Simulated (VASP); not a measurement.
# Mesh, vacuum, cutoff and functional for Sr(110), part 4 of 5

Aim: find which settings matter for a slab model of Sr(110), and what they cost.

VASP 6.6.1, plane waves and PAW; the level of theory is named at each step.

So far, highest filled level below the vacuum (eV): step 2 (the base run) 2.57; step 3 (another mesh, mesh points along a 1, k-mesh 1×2×1) 2.70; step 11 (a lower cutoff, ENCUT 210) 2.57.

### 12. A lower cutoff, ENCUT 280

Level of this step: PBEsol; plane waves and PAW (Sr_sv) (VASP).

Contents of INCAR:

```
SYSTEM = Sr
PREC = Normal
ENCUT = 280
EDIFF = 1E-06
NELM = 120
ISMEAR = 1
SIGMA = 0.1
LREAL = .FALSE.
ALGO = Normal
GGA = PS
NBANDS = 43
LORBIT = 11
LWAVE = .FALSE.
LCHARG = .FALSE.
KPAR = 2
NCORE = 2
IDIPOL = 3
LDIPOL = .TRUE.
DIPOL = 0.5 0.5 0.5
LVHAR = .TRUE.
LVACPOTAV = .TRUE.
```

Contents of POSCAR:

```
Sr
1.0
    6.0800000000      0.0000000000      0.0000000000
    0.0000000000      4.2992092296      0.0000000000
    0.0000000000      0.0000000000     30.8976276888
Sr
7
Direct
    0.0000000000      0.0000000000      0.2912844989
    0.5000000000      0.5000000000      0.3608563326
    0.0000000000      0.0000000000      0.4304281663
    0.5000000000      0.5000000000      0.5000000000
    0.0000000000      0.0000000000      0.5695718337
    0.5000000000      0.5000000000      0.6391436674
    0.0000000000      0.0000000000      0.7087155011
```

Contents of KPOINTS:

```
Automatic mesh
0
Gamma
4 6 1
0 0 0
```

PAW data sets: Sr_sv (PBE family, release 64).

On the command line:

```sh
$ mpirun -np 4 vasp_std
```

Log:

```text
[... set-up lines as in an earlier step ...]
 entering main loop
       N       E                     dE             d eps       ncg     rms          rms(c)
DAV:   1     0.287206504119E+03    0.28721E+03   -0.25929E+04  1616   0.783E+02
DAV:   2     0.261479576210E+02   -0.26106E+03   -0.25756E+03  1172   0.221E+02
DAV:   3    -0.783410295499E+01   -0.33982E+02   -0.33753E+02  1501   0.453E+01
DAV:   4    -0.122033321443E+02   -0.43692E+01   -0.43434E+01  1720   0.178E+01
[...]
DAV:  25    -0.113351992896E+02   -0.15710E-05   -0.16075E-07   680   0.858E-04    0.741E-04
DAV:  26    -0.113352014223E+02   -0.21327E-05   -0.92364E-08   648   0.765E-04    0.476E-04
DAV:  27    -0.113352021959E+02   -0.77366E-06   -0.36101E-08   615   0.428E-04
 [... a notice as in an earlier step ...]

   1 F= -.11335202E+02 E0= -.11330925E+02  d E =-.128304E-01
```

It took 77 s on 4 MPI ranks of AMD EPYC 7R43, shared host; peak memory 0.72 GiB; 5 min of CPU time.

Parts of OUTCAR (step 12):

```text
  Total       -3.3001482     -2.1202452     -2.4021314      0.0000000      0.0000000      0.0000000
  in kB       -6.5467647     -4.2060980     -4.7652979      0.0000000      0.0000000      0.0000000
  external PRESSURE =      -5.1727202 kB  Pullay stress =       0.0000000 kB

 POSITION                                       TOTAL-FORCE (eV/Angst)
 -----------------------------------------------------------------------------------
      0.00000      0.00000      9.00000        -0.000000      0.000000      0.153610
      3.04000      2.14960     11.14960        -0.000000      0.000000      0.051575
      0.00000      0.00000     13.29921         0.000000      0.000000     -0.071998
      3.04000      2.14960     15.44881        -0.000000      0.000000      0.000000
      0.00000      0.00000     17.59842         0.000000      0.000000      0.071998
      3.04000      2.14960     19.74802        -0.000000      0.000000     -0.051575
      0.00000      0.00000     21.89763        -0.000000     -0.000000     -0.153610
 -----------------------------------------------------------------------------------
    total drift:                                0.000000      0.000000      0.000000

  FREE ENERGIE OF THE ION-ELECTRON SYSTEM (eV)
  ---------------------------------------------------
  free  energy   TOTEN  =       -11.3352021959 eV

  energy  without entropy=      -11.3223717475  energy(sigma->0) =      -11.33092538

[... 1 part as in an earlier step ...]

[... 2 further parts left out ...]
[key lines of the parts left out:]
E-fermi :  -0.5422
```

Numbers from this step:

- electronic cycles: 27
- free energy (TOTEN): -11.34 eV
- energy at zero smearing: -11.33 eV
- Fermi energy: -0.5422 eV
- vacuum levels: 2.026, 2.026 eV
- work functions of the upper and lower face: 2.568, 2.568 eV
- highest filled level below the vacuum: 2.568 eV

Against the base run its depth below the vacuum changes by -0.00 eV and the energy by -2.5 meV an atom.

### 13. Another smearing width, SIGMA 0.02

The width trades sharpness at the Fermi level against the mesh needed.

INCAR, as its differences from that of step 12:

```diff
@@ -2,3 +2,3 @@
 PREC = Normal
-ENCUT = 280
+ENCUT = 350
 EDIFF = 1E-06
@@ -6,3 +6,3 @@
 ISMEAR = 1
-SIGMA = 0.1
+SIGMA = 0.02
 LREAL = .FALSE.
```

POSCAR is that of step 12.

KPOINTS is that of step 12.

On the command line:

```sh
$ mpirun -np 4 vasp_std
```

Log:

```text
[... set-up lines as in an earlier step ...]
 entering main loop
       N       E                     dE             d eps       ncg     rms          rms(c)
DAV:   1     0.336564523766E+03    0.33656E+03   -0.27634E+04  1520   0.921E+02
DAV:   2     0.308194363453E+02   -0.30575E+03   -0.30177E+03  1172   0.243E+02
DAV:   3    -0.710501874429E+01   -0.37924E+02   -0.37659E+02  1445   0.506E+01
DAV:   4    -0.121671840618E+02   -0.50622E+01   -0.50250E+01  1736   0.197E+01
[...]
DAV:  28    -0.113077750678E+02   -0.19708E-05   -0.13320E-07   623   0.769E-04    0.194E-03
DAV:  29    -0.113077766166E+02   -0.15488E-05   -0.66539E-08   631   0.419E-04    0.218E-03
DAV:  30    -0.113077773088E+02   -0.69220E-06   -0.43895E-08   615   0.406E-04
 [... a notice as in an earlier step ...]

   1 F= -.11307777E+02 E0= -.11307280E+02  d E =-.149079E-02
```

Elapsed: 1.7 min, on 4 MPI ranks; peak memory 0.91 GiB.

From OUTCAR (step 13):

```text
  Total       -3.1812395     -1.8689782     -2.0889766     -0.0000000      0.0000000      0.0000000
  in kB       -6.3108760     -3.7076396     -4.1440678     -0.0000000      0.0000000      0.0000000
  external PRESSURE =      -4.7208612 kB  Pullay stress =       0.0000000 kB

 POSITION                                       TOTAL-FORCE (eV/Angst)
 -----------------------------------------------------------------------------------
      0.00000      0.00000      9.00000         0.000000      0.000000      0.148963
      3.04000      2.14960     11.14960        -0.000000      0.000000      0.049588
      0.00000      0.00000     13.29921        -0.000000      0.000000     -0.068973
      3.04000      2.14960     15.44881        -0.000000      0.000000      0.000000
      0.00000      0.00000     17.59842        -0.000000     -0.000000      0.068973
      3.04000      2.14960     19.74802        -0.000000      0.000000     -0.049588
      0.00000      0.00000     21.89763         0.000000      0.000000     -0.148963
 -----------------------------------------------------------------------------------
    total drift:                                0.000000      0.000000      0.000000

  FREE ENERGIE OF THE ION-ELECTRON SYSTEM (eV)
  ---------------------------------------------------
  free  energy   TOTEN  =       -11.3077773088 eV

  energy  without entropy=      -11.3062865191  energy(sigma->0) =      -11.30728038

[... 2 parts as in an earlier step ...]

[... 1 further part left out ...]
[key lines of the parts left out:]
E-fermi :  -0.5461
```

Numbers from this step:

* electronic cycles: 30
* free energy (TOTEN): -11.31 eV
* energy at zero smearing: -11.31 eV
* Fermi energy: -0.5461 eV
* vacuum levels: 2.038, 2.038 eV
* work functions of the upper and lower face: 2.584, 2.584 eV
* highest filled level below the vacuum: 2.584 eV

Against the base run its depth below the vacuum changes by +0.01 eV and the energy by +0.9 meV an atom.

### 14. Another smearing width, SIGMA 0.4

INCAR, as its differences from that of step 13:

```diff
@@ -6,3 +6,3 @@
 ISMEAR = 1
-SIGMA = 0.02
+SIGMA = 0.4
 LREAL = .FALSE.
```

POSCAR is that of step 13.

KPOINTS is that of step 13.

On the command line:

```sh
$ mpirun -np 4 vasp_std
```

Log:

```text
[... set-up lines as in an earlier step ...]
 entering main loop
       N       E                     dE             d eps       ncg     rms          rms(c)
DAV:   1     0.336528057274E+03    0.33653E+03   -0.27634E+04  1520   0.921E+02
DAV:   2     0.308130482977E+02   -0.30572E+03   -0.30182E+03  1172   0.243E+02
DAV:   3    -0.711378422041E+01   -0.37927E+02   -0.37623E+02  1445   0.506E+01
DAV:   4    -0.121499852182E+02   -0.50362E+01   -0.49973E+01  1736   0.197E+01
[...]
DAV:  32    -0.113336491943E+02    0.10994E-05    0.10851E-05   615   0.553E-05    0.327E-04
DAV:  33    -0.113336481887E+02    0.10056E-05    0.99302E-06   606   0.394E-05    0.347E-04
DAV:  34    -0.113336472725E+02    0.91619E-06    0.90599E-06   606   0.703E-05
 [... a notice as in an earlier step ...]

 -----------------------------------------------------------------------------
|                                                                             |
|               ----> ADVICE to this user running VASP <----                  |
|                                                                             |
|     Your highest band is occupied at some k-points! Unless you are          |
|     performing a calculation for an insulator or semiconductor, without     |
|     unoccupied bands, you have included TOO FEW BANDS!! Please increase     |
|     the parameter NBANDS in file INCAR to ensure that the highest band      |
|     is unoccupied at all k-points. It is always recommended to include      |
|     a few unoccupied bands to accelerate the convergence of                 |
|     molecular-dynamics runs (even for insulators or semiconductors),        |
|     since the presence of unoccupied bands improves wavefunction            |
|     prediction and helps to suppress 'band-crossings'.                      |
|                                                                             |
 -----------------------------------------------------------------------------

   1 F= -.11333647E+02 E0= -.11344236E+02  d E =0.317654E-01
```

The job ended after 98 s (4 MPI ranks; peak memory 0.9 GiB).

From OUTCAR (step 14):

```text
  Total       -3.1186468     -1.8615640     -1.9991717      0.0000000      0.0000000      0.0000000
  in kB       -6.1867059     -3.6929316     -3.9659148      0.0000000      0.0000000      0.0000000
  external PRESSURE =      -4.6151841 kB  Pullay stress =       0.0000000 kB

 POSITION                                       TOTAL-FORCE (eV/Angst)
 -----------------------------------------------------------------------------------
      0.00000      0.00000      9.00000        -0.000000      0.000000      0.142491
      3.04000      2.14960     11.14960        -0.000000      0.000000      0.043541
      0.00000      0.00000     13.29921         0.000000      0.000000     -0.058263
      3.04000      2.14960     15.44881        -0.000000      0.000000      0.000000
      0.00000      0.00000     17.59842        -0.000000      0.000000      0.058263
      3.04000      2.14960     19.74802         0.000000      0.000000     -0.043541
      0.00000      0.00000     21.89763        -0.000000      0.000000     -0.142491
 -----------------------------------------------------------------------------------
    total drift:                               -0.000000      0.000000      0.000000

  FREE ENERGIE OF THE ION-ELECTRON SYSTEM (eV)
  ---------------------------------------------------
  free  energy   TOTEN  =       -11.3336472725 eV

  energy  without entropy=      -11.3654126799  energy(sigma->0) =      -11.34423574

[... 2 parts as in an earlier step ...]

[... 1 further part left out ...]
[key lines of the parts left out:]
E-fermi :  -0.5632
```

Numbers from this step:

```
electronic cycles                          : 34
free energy (TOTEN)                        : -11.33 eV
energy at zero smearing                    : -11.34 eV
Fermi energy                               : -0.5632 eV
vacuum levels                              : 2.037, 2.037 eV
work functions of the upper and lower face : 2.600, 2.600 eV
highest filled level below the vacuum      : 2.600 eV
```

Against the base run its depth below the vacuum changes by +0.03 eV and the energy by -4.4 meV an atom.

The program warns that the highest band is occupied in this run, so too few bands may distort its numbers.

### 15. All levels side by side

Times are for 4 MPI ranks of AMD EPYC 7R43, shared host. Results by setting:

| no. | run | electronic cycles | cutoff used less the lowest (eV) | free energy (TOTEN) (eV) | highest filled level below the vacuum (eV) | time | memory (GiB) |
| --- | --- | --- | --- | --- | --- | --- | --- |
| 1 | base run | 29 | 140 | -11.32 | 2.570 | 1.8 min | 0.89 |
| 2 | series over the cutoff | 25 | 0 | -11.39 | 2.566 | 46 s | 0.66 |
| 3 | series over the cutoff | 27 | 70 | -11.34 | 2.568 | 77 s | 0.72 |
| 4 | series over the smearing | 30 | 140 | -11.31 | 2.584 | 1.7 min | 0.91 |
| 5 | series over the smearing | 34 | 140 | -11.33 | 2.600 | 98 s | 0.9 |

### 16. Another level, functional LDA, disp none

This step: LDA; plane waves and PAW (Sr_sv) (VASP 6.6.1).

Beside the numerical settings stands the choice of exchange and correlation.

INCAR, as its differences from that of step 14:

```diff
@@ -6,6 +6,6 @@
 ISMEAR = 1
-SIGMA = 0.4
+SIGMA = 0.1
 LREAL = .FALSE.
 ALGO = Normal
-GGA = PS
+GGA = CA
 NBANDS = 43
```

POSCAR is that of step 14.

KPOINTS is that of step 14.

On the command line:

```sh
$ mpirun -np 4 vasp_std
```

Log:

```text
[banner, memory and clock lines left out]
running    4 mpi-ranks, on    1 nodes
 distrk:  each k-point on    2 cores,    2 groups
 distr:  one band on    2 cores,    1 groups

 POSCAR found type information on POSCAR Sr
 POSCAR found :  1 types and       7 ions
 [... a notice as in an earlier step ...]

 LDA part: xc-table for (Slater(with rela. corr.)+CA(PZ))
 , standard interpolation
 POSCAR, INCAR and KPOINTS ok, starting setup
 FFT: planning ... GRIDC
 FFT: planning ... GRID_SOFT
 FFT: planning ... GRID
 WAVECAR not read
 entering main loop
       N       E                     dE             d eps       ncg     rms          rms(c)
DAV:   1     0.336449669006E+03    0.33645E+03   -0.27621E+04  1512   0.921E+02
DAV:   2     0.305965744700E+02   -0.30585E+03   -0.30193E+03  1172   0.243E+02
DAV:   3    -0.742984981222E+01   -0.38026E+02   -0.37759E+02  1461   0.506E+01
[... 12 lines left out ...]
DAV:  16    -0.117566454209E+02   -0.18475E-03   -0.74859E-05  1528   0.313E-02    0.574E-02
DAV:  17    -0.117571645520E+02   -0.51913E-03   -0.22808E-04  1194   0.228E-02    0.472E-02
DAV:  18    -0.117573469530E+02   -0.18240E-03   -0.60135E-05  1144   0.145E-02    0.223E-02
DAV:  19    -0.117574812745E+02   -0.13432E-03   -0.33015E-05   906   0.104E-02    0.140E-02
DAV:  20    -0.117575309158E+02   -0.49641E-04   -0.82800E-06  1024   0.422E-03    0.881E-03
DAV:  21    -0.117575763589E+02   -0.45443E-04   -0.10009E-05   813   0.427E-03    0.474E-03
DAV:  22    -0.117575847572E+02   -0.83983E-05   -0.16574E-06   888   0.213E-03    0.212E-03
DAV:  23    -0.117575900933E+02   -0.53360E-05   -0.10789E-06   757   0.187E-03    0.277E-03
DAV:  24    -0.117575953549E+02   -0.52616E-05   -0.11208E-06   762   0.219E-03    0.170E-03
DAV:  25    -0.117575980107E+02   -0.26558E-05   -0.18149E-07   679   0.136E-03    0.185E-03
DAV:  26    -0.117576011083E+02   -0.30977E-05   -0.16087E-07   687   0.909E-04    0.144E-03
DAV:  27    -0.117576033222E+02   -0.22139E-05   -0.11075E-07   655   0.915E-04    0.683E-04
DAV:  28    -0.117576038494E+02   -0.52715E-06   -0.25408E-08   615   0.413E-04
 [... a notice as in an earlier step ...]

   1 F= -.11757604E+02 E0= -.11755207E+02  d E =-.719142E-02
```

The job ended after 1.9 min (4 MPI ranks; peak memory 0.79 GiB; 7.4 min of CPU time).

Parts of OUTCAR (step 16):

```text
   NELECT =      70.0000    total number of electrons

 E-fermi :  -0.6410

 k-point     1 :       0.0000    0.0000    0.0000
  band No.  band energies     occupation
    ...
     32      -2.2351      2.00000
     33      -1.3977      2.00000
     34      -1.1547      2.00000
     35      -0.8066      2.04107
     36      -0.6860      1.68243
     37      -0.4102     -0.00522
     38      -0.2580     -0.00000
     39       0.1061     -0.00000
     40       0.1230     -0.00000
     41       0.2313     -0.00000
    ...

  Total       -4.7141602     -3.5554685     -3.5763297      0.0000000      0.0000000      0.0000000
  in kB       -9.3518521     -7.0532636     -7.0946477      0.0000000      0.0000000      0.0000000
  external PRESSURE =      -7.8332544 kB  Pullay stress =       0.0000000 kB

 POSITION                                       TOTAL-FORCE (eV/Angst)
 -----------------------------------------------------------------------------------
      0.00000      0.00000      9.00000         0.000000     -0.000000      0.248387
      3.04000      2.14960     11.14960         0.000000     -0.000000      0.072066
      0.00000      0.00000     13.29921         0.000000     -0.000000     -0.068028
      3.04000      2.14960     15.44881         0.000000     -0.000000     -0.000000
      0.00000      0.00000     17.59842         0.000000      0.000000      0.068028
      3.04000      2.14960     19.74802         0.000000     -0.000000     -0.072066
      0.00000      0.00000     21.89763        -0.000000      0.000000     -0.248387
 -----------------------------------------------------------------------------------
    total drift:                                0.000000      0.000000      0.000000

  FREE ENERGIE OF THE ION-ELECTRON SYSTEM (eV)
  ---------------------------------------------------
  free  energy   TOTEN  =       -11.7576038494 eV

  energy  without entropy=      -11.7504124244  energy(sigma->0) =      -11.75520671

 vacuum level on the upper side and lower side of the slab         2.025         2.025

[... 9 parts as in an earlier step ...]

[... 9 further parts left out ...]
```

The PAW data sets were made with PBE, though LDA sets exist; this is a small mismatch.

This step gave:

```yaml
electronic_cycles: 28
free_energy_toten: -11.76 eV
energy_at_zero_smearing: -11.76 eV
fermi_energy: -0.641 eV
vacuum_levels: 2.025, 2.025 eV
work_functions_of_the_upper_and_lower_face: 2.666, 2.666 eV
highest_filled_level_below_the_vacuum: 2.666 eV
```

Force by atom:

| atom | x (eV/Å) | y (eV/Å) | z (eV/Å) | size |
| --- | --- | --- | --- | --- |
| Sr1 | 0.000 | 0.000 | 0.248 | 0.248 |
| Sr2 | 0.000 | 0.000 | 0.072 | 0.072 |
| Sr3 | 0.000 | 0.000 | -0.068 | 0.068 |
| Sr4 | 0.000 | 0.000 | 0.000 | 0.000 |
| Sr5 | 0.000 | 0.000 | 0.068 | 0.068 |
| Sr6 | 0.000 | 0.000 | -0.072 | 0.072 |
| Sr7 | 0.000 | 0.000 | -0.248 | 0.248 |

Against the base run its depth below the vacuum changes by +0.10 eV.

### Rerun: too few bands

The log of the single point in step 14 has this warning:

```text
 -----------------------------------------------------------------------------
|                                                                             |
|               ----> ADVICE to this user running VASP <----                  |
|                                                                             |
|     Your highest band is occupied at some k-points! Unless you are          |
|     performing a calculation for an insulator or semiconductor, without     |
|     unoccupied bands, you have included TOO FEW BANDS!! Please increase     |
|     the parameter NBANDS in file INCAR to ensure that the highest band      |
|     is unoccupied at all k-points. It is always recommended to include      |
|     a few unoccupied bands to accelerate the convergence of                 |
|     molecular-dynamics runs (even for insulators or semiconductors),        |
|     since the presence of unoccupied bands improves wavefunction            |
|     prediction and helps to suppress 'band-crossings'.                      |
|                                                                             |
 -----------------------------------------------------------------------------
```

With 43 bands, the top one holds electrons at some k points. With no empty band above it, the run can't tell whether further states should hold some too. If they should, the Fermi level and all that follows from it are off.

The log of the same run has this warning:

```text
 -----------------------------------------------------------------------------
|                                                                             |
|           W    W    AA    RRRRR   N    N  II  N    N   GGGG   !!!           |
|           W    W   A  A   R    R  NN   N  II  NN   N  G    G  !!!           |
|           W    W  A    A  R    R  N N  N  II  N N  N  G       !!!           |
|           W WW W  AAAAAA  RRRRR   N  N N  II  N  N N  G  GGG   !            |
|           WW  WW  A    A  R   R   N   NN  II  N   NN  G    G                |
|           W    W  A    A  R    R  N    N  II  N    N   GGGG   !!!           |
|                                                                             |
|     Did not find any points to average over, which means that no vacuum     |
|     field-free region was found. Please increase the size of  your cell     |
|     in the dimension of the dipole correction to obtain accurate            |
|     workfunction values.                                                    |
|                                                                             |
 -----------------------------------------------------------------------------
```

Levels are measured from the potential in the vacuum, so it has to be flat there. Widening the vacuum shows whether it was wide enough.

The rerun has more bands and has 16 Å more vacuum, with the slab unchanged. Changes to INCAR:

```diff
-NBANDS = 43
+NBANDS = 72
```

Started by `mpirun -np 4 vasp_std`, it ends with:

```text
DAV:  26    -0.113331030911E+02   -0.32302E-05   -0.94059E-08  1648   0.643E-04    0.106E-03
DAV:  27    -0.113331045170E+02   -0.14259E-05   -0.21474E-08  1584   0.414E-04    0.183E-04
DAV:  28    -0.113331052238E+02   -0.70686E-06   -0.91943E-09  1512   0.203E-04
   1 F= -.11333105E+02 E0= -.11345578E+02  d E =0.374180E-01
```

The runs side by side:

| run | bands | cell height (Å) | work function, upper face (eV) | wall time |
| --- | --- | --- | --- | --- |
| first run | 43 | 30.9 | 2.600 | 98 s |
| the same again | 43 | 30.9 | 2.600 | 88 s |
| test | 56 | 38.9 | 2.599 | 2.2 min |
| rerun | 72 | 46.9 | 2.600 | 3.3 min |

The last step of the series changes these results by at most 0.001 eV, which is about how well the rerun is converged in these settings. The warning on the bands is gone from the rerun's log. The warning on the vacuum is gone from the rerun's log. The first run was on 4 MPI ranks of AMD EPYC 7R43 (Zen 3), shared host. The new runs used another build of VASP 6.6.1, on 4 MPI ranks of AMD EPYC (Zen 4) in a virtual machine, shared host.

The tabulated results hardly change.

[end of part 4 of 5]

[Lines on the potential files, build, host, timing and source positions are cut from VASP's logs without a mark.]

[Logs are printed without paths, hosts, clocks, repeated set-up lines and the standing remarks that a program may print on its own settings, such as how far it seeks lower states.]

[Hosts, paths, dates, database ids (printed as entryN), source tags and the programs' standing remarks are cut or masked in the printed files.]

[Runs that stopped without an error message from VASP are left out.]

[In band tables of VASP the shares of atoms and orbitals are scaled to a sum of 1 inside the atoms' spheres.]
